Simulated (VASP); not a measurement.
# ZrWSe3 (R-3m) in VASP: relaxation of cell and atoms with PBE

Aim: the relaxation of cell and atoms of ZrWSe3 with PBE.

Program: VASP 6.6.1. These are calculated values, not measurements. Logs are shortened: lines on timing, memory, paths and dates and some standing lists are left out, and cuts for length are marked.

### Step 1. The cell of the first run

It takes space group R-3m (No. 166, trigonal). Conventional cell: a = 7.004 Å, b = 7.004 Å, c = 9.568 Å, α = 90.00°, β = 90.00°, γ = 120.00°. Zr (site symmetry -3m) has 12 Se at 3.50 to 3.78 Å and 8 W at 4.35 to 4.78 Å within 4.8 Å. W (site symmetry -3m) has 6 Se at 2.57 Å within 3.4 Å. Within 3.6 Å of Se (site symmetry 2/m) lie 2 W at 2.57 Å and 4 Se at 3.50 Å and 2 Zr at 3.50 Å.

The cell was generated, and may not be a known phase.

### Step 2. Relaxation of cell and atoms, PBE

The input, INCAR:

```
SYSTEM = ZrWSe3
  PREC = Accurate
  ENCUT = 500
  EDIFF = 1E-7
  ISMEAR = 0
  SIGMA = 0.15
  LREAL = .FALSE.
  LASPH = .TRUE.
  NELM = 120
  ALGO = Normal
  ISIF = 3
  LWAVE = .FALSE.
  LCHARG = .FALSE.
  GGA = PE
  IBRION = 2
  NSW = 36
  EDIFFG = -0.08
  GGA_COMPAT = .FALSE.
  NELMIN = 4
```

The input, KPOINTS:

```
regular mesh
0
G
  3 3 3
  0 0 0
```

The input, POSCAR:

```
ZrWSe3
1.0
    3.5017849300      2.0217564700      3.1892785300
   -3.5017849300      2.0217564700      3.1892785300
    0.0000000000     -4.0435129400      3.1892785300
Zr W Se
1 1 3
Direct
    0.5000000000      0.5000000000      0.5000000000
    0.0000000000      0.0000000000      0.0000000000
    0.0000000000      0.0000000000      0.5000000000
    0.5000000000      0.0000000000      0.0000000000
    0.0000000000      0.5000000000      0.0000000000
```

Potentials or basis: VASP PAW PBE potentials, release 64 (Zr_sv, W_sv, Se).

Started as:

```console
$ cat potpaw_PBE.64/Zr_sv/POTCAR potpaw_PBE.64/W_sv/POTCAR potpaw_PBE.64/Se/POTCAR > POTCAR
$ mpirun -np 1 vasp_std > vasp.out
```

OUTCAR:

```text
SYSTEM = ZrWSe3
   PREC = Accurate
   ENCUT = 500
   EDIFF = 1E-7
   ISMEAR = 0
   LREAL = .FALSE.
   LASPH = .TRUE.
   NELM = 120
   ISIF = 3
   GGA = PE
   IBRION = 2
   NSW = 36
   EDIFFG = -0.08
   NELMIN = 4

 ion  position               nearest neighbor table
   1  0.500  0.500  0.500-
   2  0.000  0.000  0.000-   3 2.57   3 2.57   5 2.57   4 2.57   5 2.57   4 2.57
   3  0.000  0.000  0.500-   2 2.57   2 2.57
   4  0.500  0.000  0.000-   2 2.57   2 2.57
   5  0.000  0.500  0.000-   2 2.57   2 2.57

  LATTYP: Found a trigonal (rhomboedric) cell.
 ALAT       =     5.1499023740
 COS(alpha) =     0.0752785282

  Lattice vectors:

 A1 = (   3.5017849300,   2.0217564700,   3.1892785300)
 A2 = (  -3.5017849300,   2.0217564700,   3.1892785300)
 A3 = (   0.0000000000,  -4.0435129400,   3.1892785300)

Analysis of symmetry for initial positions (statically):
=====================================================================
 Subroutine PRICEL returns:
 Original cell was already a primitive cell.

 Routine SETGRP: Setting up the symmetry group for a
 trigonal (rhombohedral) supercell.

 Subroutine GETGRP returns: Found 12 space group operations
 (whereof 12 operations were pure point group operations)
 out of a pool of 12 trial point group operations.

The static configuration has the point symmetry D_3d.

Analysis of symmetry for dynamics (positions and initial velocities):
=====================================================================
 Subroutine PRICEL returns:
 Original cell was already a primitive cell.

 Routine SETGRP: Setting up the symmetry group for a
 trigonal (rhombohedral) supercell.

 Subroutine GETGRP returns: Found 12 space group operations
 (whereof 12 operations were pure point group operations)
 out of a pool of 12 trial point group operations.

The dynamic configuration has the point symmetry D_3d.

 Subroutine INISYM returns: Found 12 space group operations
 (whereof 12 operations are pure point group operations),
 and found     1 'primitive' translations

----------------------------------------------------------------------------------------

                                     Primitive cell

  volume of cell :     135.4759

  direct lattice vectors                    reciprocal lattice vectors
     3.501784930  2.021756470  3.189278530     0.142784326  0.082436569  0.104516846
    -3.501784930  2.021756470  3.189278530    -0.142784326  0.082436569  0.104516846
     0.000000000 -4.043512940  3.189278530     0.000000000 -0.164873138  0.104516846

  length of vectors
     5.149902374  5.149902374  5.149902372     0.195209945  0.195209945  0.195209945

  position of ions in fractional coordinates (direct lattice)
     0.500000000  0.500000000  0.500000000
     0.000000000  0.000000000  0.000000000
     1.000000000  1.000000000  0.500000000
     0.500000000  1.000000000  1.000000000
     1.000000000  0.500000000  1.000000000

  ion indices of the primitive-cell ions
   primitive index   ion index
                 1           1
                 2           2
                 3           3
                 4           4
                 5           5

----------------------------------------------------------------------------------------

 KPOINTS: regular mesh

Automatic generation of k-mesh.
 Grid dimensions read from file:
 generate k-points for:    3    3    3

 Generating k-lattice:

  Cartesian coordinates                     Fractional coordinates (reciprocal lattice)
     0.047594775  0.027478856  0.034838949     0.333333333 -0.000000000  0.000000000
    -0.047594775  0.027478856  0.034838949    -0.000000000  0.333333333  0.000000000
     0.000000000 -0.054957713  0.034838949     0.000000000  0.000000000  0.333333333

  Length of vectors
     0.065069982  0.065069982  0.065069982

  Shift w.r.t. Gamma in fractional coordinates (k-lattice)
     0.000000000  0.000000000  0.000000000

 Subroutine IBZKPT returns following result:
 ===========================================

 Found      6 irreducible k-points:

 Following reciprocal coordinates:
            Coordinates               Weight
  0.000000  0.000000  0.000000      1.000000
  0.333333  0.000000  0.000000      6.000000
  0.333333  0.333333  0.000000      6.000000
 -0.333333  0.333333  0.000000      6.000000
  0.333333  0.333333  0.333333      2.000000
 -0.333333  0.333333  0.333333      6.000000
   k-points           NKPTS =      6   k-points in BZ     NKDIM =      6   number of bands    NBANDS=     26
   number of dos      NEDOS =    301   number of ions     NIONS =      5
   total plane-waves  NPLWV =  64000
   dimension x,y,z NGX =    40 NGY =   40 NGZ =   40
   dimension x,y,z NGXF=    80 NGYF=   80 NGZF=   80
   ions per type =               1   1   3
   NGX,Y,Z   is equivalent  to a cutoff of  12.91, 12.91, 12.91 a.u.
   NGXF,Y,Z  is equivalent  to a cutoff of  25.83, 25.83, 25.83 a.u.
 SYSTEM =  ZrWSe3
   PREC   = accura    normal or accurate (medium, high low for compatibility)
   ISTART =      0    job   : 0-new  1-cont  2-samecut
   ICHARG =      2    charge: 1-file 2-atom 10-const
   ISPIN  =      1    spin polarized calculation?
   LNONCOLLINEAR =      F non collinear calculations
   LSORBIT =      F    spin-orbit coupling
   LASPH  =      T    aspherical Exc in radial PAW
   ENCUT  =  500.0 eV  36.75 Ry    6.06 a.u.   9.39  9.39  9.39*2*pi/ulx,y,z
   NELM   =    120;   NELMIN=  4; NELMDL= -5     # of ELM steps
   EDIFF  = 0.1E-06   stopping-criterion for ELM
   LREAL  =      F    real-space projection
   EDIFFG = -.8E-01   stopping-criterion for IOM
   NSW    =     36    number of steps for IOM
   IBRION =      2    ionic relax: 0-MD 1-quasi-New 2-CG
   NFREE  =      1    steps in history (QN), initial steepest desc. (CG)
   ISIF   =      3    stress and relaxation
   ISYM   =      2    0-nonsym 1-usesym 2-fastsym
   POTIM  = 0.5000    time-step for ionic-motion
   TEBEG  =    0.0;   TEEND  =   0.0 temperature during run
   PSTRESS=    0.0 pullay stress
   NELECT =      44.0000    total number of electrons
   NUPDOWN=      -1.0000    fix difference up-down
   EMIN   =  10.00;   EMAX   =-10.00  energy-range for DOS
   EFERMI =   0.00;   METHOD = LEGACY
   ISMEAR =     0;   SIGMA  =   0.15  broadening in eV -4-tet -1-fermi 0-gaus
   EFERMI_NEDOS =   21; number of points for ismear=-14 and -15
   IALGO  =     38    algorithm
   IMIX   =      4    mixing-type and parameters
     AMIX     =   0.40;   BMIX     =  1.00
     AMIX_MAG =   1.60;   BMIX_MAG =  1.00
  volume/ion in A,a.u.               =      27.10       182.85
  Fermi-wavevector in a.u.,A,eV,Ry     =   1.125309  2.126525 17.229329  1.266320
  Thomas-Fermi vector in A             =   2.261985
   LORBIT       =      0    0 simple, 1 ext, 2 COOP (PROOUT), +10 PAW based schemes
   GGA     = PE    functional components
   LHFCALC =     F    Hartree Fock is set to
   AEXX    =    0.0000 exact exchange contribution
   IVDW    =     0    specifies the selected vdW correction
   LEPSILON=     F    determine dielectric tensor
   LRPA    =     F    only Hartree local field effects (RPA)
 conjugate gradient relaxation of ions
 non-spin polarized calculation
 Gauss-broadening in eV      SIGMA  =   0.15
  energy-cutoff  :      500.00
  volume of cell :      135.48
 maximum number of plane-waves:      3461
 NGX is ok and might be reduce to    40

--------------------------------------- Ionic step        1  -------------------------------------------

 number of electron      44.0000006 magnetization

 Free energy of the ion-electron system (eV)
  ---------------------------------------------------
  ext. energy  EPLUGINS =         0.00000000
  ---------------------------------------------------
  free energy    TOTEN  =       -29.15586066 eV

  energy without entropy =      -29.02942794  energy(sigma->0) =      -29.09264430

 E-fermi :   4.9107     XC(G=0):  -9.5848

 val. band max:        4.8934277733   @ k =  -0.3333   0.3333   0.0000
 cond. band min:       4.9286339194   @ k =   0.3333   0.3333   0.3333
 fundamental gap:      0.0352061462
 Fermi energy:         4.9107111968

 k-point     1 :       0.0000    0.0000    0.0000
  band No.  band energies     occupation
      1     -70.1689      2.00000
      2     -46.0162      2.00000
      3     -34.3645      2.00000
      4     -34.3645      2.00000
      5     -34.3377      2.00000
      6     -23.9435      2.00000
[... 18 lines left out ...]
     25       4.5126      1.99983
     26       4.5800      1.99818
[... 204 lines left out ...]
 POSITION                                       TOTAL-FORCE (eV/Angst)
 -----------------------------------------------------------------------------------
      0.00000      0.00000      4.38452        -0.000000      0.000000      0.000000
      0.00000      0.00000      8.76904        -0.000000     -0.000000     -0.000000
      0.00000      1.87059      7.30754        -0.000000     -0.000000     -0.000000
     -1.61998     -0.93529      7.30754         0.000000      0.000000      0.000000
     -1.61998      0.93529      1.46151        -0.000000      0.000000      0.000000
 -----------------------------------------------------------------------------------
    total drift:                               -0.000000      0.000000     -0.000000

  FREE ENERGIE OF THE ION-ELECTRON SYSTEM (eV)
  ---------------------------------------------------
  free  energy   TOTEN  =       -29.3638488152 eV

  energy  without entropy=      -29.2656030743  energy(sigma->0) =      -29.31472594

--------------------------------------- Ionic step        3  -------------------------------------------

 number of electron      44.0000009 magnetization

 Free energy of the ion-electron system (eV)
  ---------------------------------------------------
  ext. energy  EPLUGINS =         0.00000000
  ---------------------------------------------------
  free energy    TOTEN  =       -29.76046964 eV

  energy without entropy =      -29.65458904  energy(sigma->0) =      -29.70752934

 E-fermi :   6.3095     XC(G=0): -10.2078

 val. band max:        6.3051891901   @ k =  -0.3333   0.3333   0.0000
 cond. band min:       6.3203236749   @ k =   0.3333   0.3333   0.3333
 fundamental gap:      0.0151344848
 Fermi energy:         6.3094943556

 k-point     1 :       0.0000    0.0000    0.0000
  band No.  band energies     occupation
      1     -68.6086      2.00000
      2     -44.4233      2.00000
      3     -32.9045      2.00000
      4     -32.9045      2.00000
      5     -32.8767      2.00000
      6     -22.3702      2.00000
[... 18 lines left out ...]
     25       5.7458      2.00000
     26       5.9649      1.99884
[... 165 lines left out ...]
 POSITION                                       TOTAL-FORCE (eV/Angst)
 -----------------------------------------------------------------------------------
      0.00000      0.00000      4.55187        -0.000000     -0.000000      0.000000
      0.00000      0.00000      0.00000        -0.000000      0.000000     -0.000000
      0.00000     -1.93393      1.51729         0.000000      0.000000     -0.000000
      1.67483      0.96696      1.51729        -0.000000     -0.000000     -0.000000
     -1.67483      0.96696      1.51729         0.000000     -0.000000     -0.000000
 -----------------------------------------------------------------------------------
    total drift:                               -0.000000      0.000000      0.000000

  FREE ENERGIE OF THE ION-ELECTRON SYSTEM (eV)
  ---------------------------------------------------
  free  energy   TOTEN  =       -29.7604696364 eV

  energy  without entropy=      -29.6545890428  energy(sigma->0) =      -29.70752934

 reached required accuracy - stopping structural energy minimisation
```

Wall time 1.7 min (1 thread of Intel Xeon 8481C, shared host); peak memory 0.26 GiB.

Results:

* Free energy: -29.7605 eV
* Relaxed volume: 23.59 Å³/atom
* Relaxed cell: a = 4.916 Å, b = 4.916 Å, c = 4.916 Å, α = 85.90°, β = 85.90°, γ = 85.90°
* Space group after relaxing (to 0.1 Å): R-3m (No. 166)
* Energy gained by relaxing: 120.9 meV/atom
* Ionic steps: 3
* Pressure after relaxing: -0.2 GPa

Stress tensor (GPa, compression positive):
```
-0.24  0.00  0.00
 0.00 -0.24  0.00
 0.00  0.00 -0.04
```

The path:
```
step  energy change (eV)  largest force (eV/Å)  pressure (GPa)  volume (Å³)
   1              0.0000                0.0000           -9.52       135.48
   2             -0.2080                0.0000           12.16       106.29
   3             -0.6046                0.0000           -0.17       117.95
```

Final structure:
```xyz
5
Lattice="3.3497 1.9339 3.0346 -3.3497 1.9339 3.0346 0.0000 -3.8679 3.0346" Properties=species:S:1:pos:R:3 pbc="T T T"
Zr    0.0000    0.0000    4.5519
W     0.0000    0.0000    0.0000
Se    0.0000   -1.9339    1.5173
Se    1.6748    0.9670    1.5173
Se   -1.6748    0.9670    1.5173
```

Caveat: the k points lie up to 0.43 Å⁻¹ apart in the final cell; the highest band isn't always empty, so the run may have too few bands; spin-orbit coupling is left out, which moves the levels of the heavy elements.

Follow-up:

The output of the VASP run above holds a warning:

```
Your highest band is occupied at some k-points! Unless you are
performing a calculation for an insulator or semiconductor, without
unoccupied bands, you have included TOO FEW BANDS!! Please increase
the parameter NBANDS in file INCAR to ensure that the highest band
is unoccupied at all k-points. It is always recommended to include
a few unoccupied bands to accelerate the convergence of
molecular-dynamics runs (even for insulators or semiconductors),
since the presence of unoccupied bands improves wavefunction
prediction and helps to suppress 'band-crossings'.
```

With 26 bands the highest one wasn't always empty. A run without an empty band can't tell whether further states should be occupied, and if they should, its results are off.

The run was repeated with this line in the INCAR, all else as before:

```
NBANDS = 37
```

The warning no longer appears.

|  | first run | second run |
| --- | --- | --- |
| energy per atom, σ → 0 (eV) | -5.9415 | -5.9415 |
| relaxed volume per atom (Å³) | 23.59 | 23.59 |
| relaxed length of the first cell vector (Å) | 4.916 | 4.916 |

Here the values hardly move, which could only be known by checking.

Both runs used VASP 6.6.1, the later one in a build with local bug fixes. The second took 63 s on one core of an Intel Xeon 6975P-C, on a shared host.
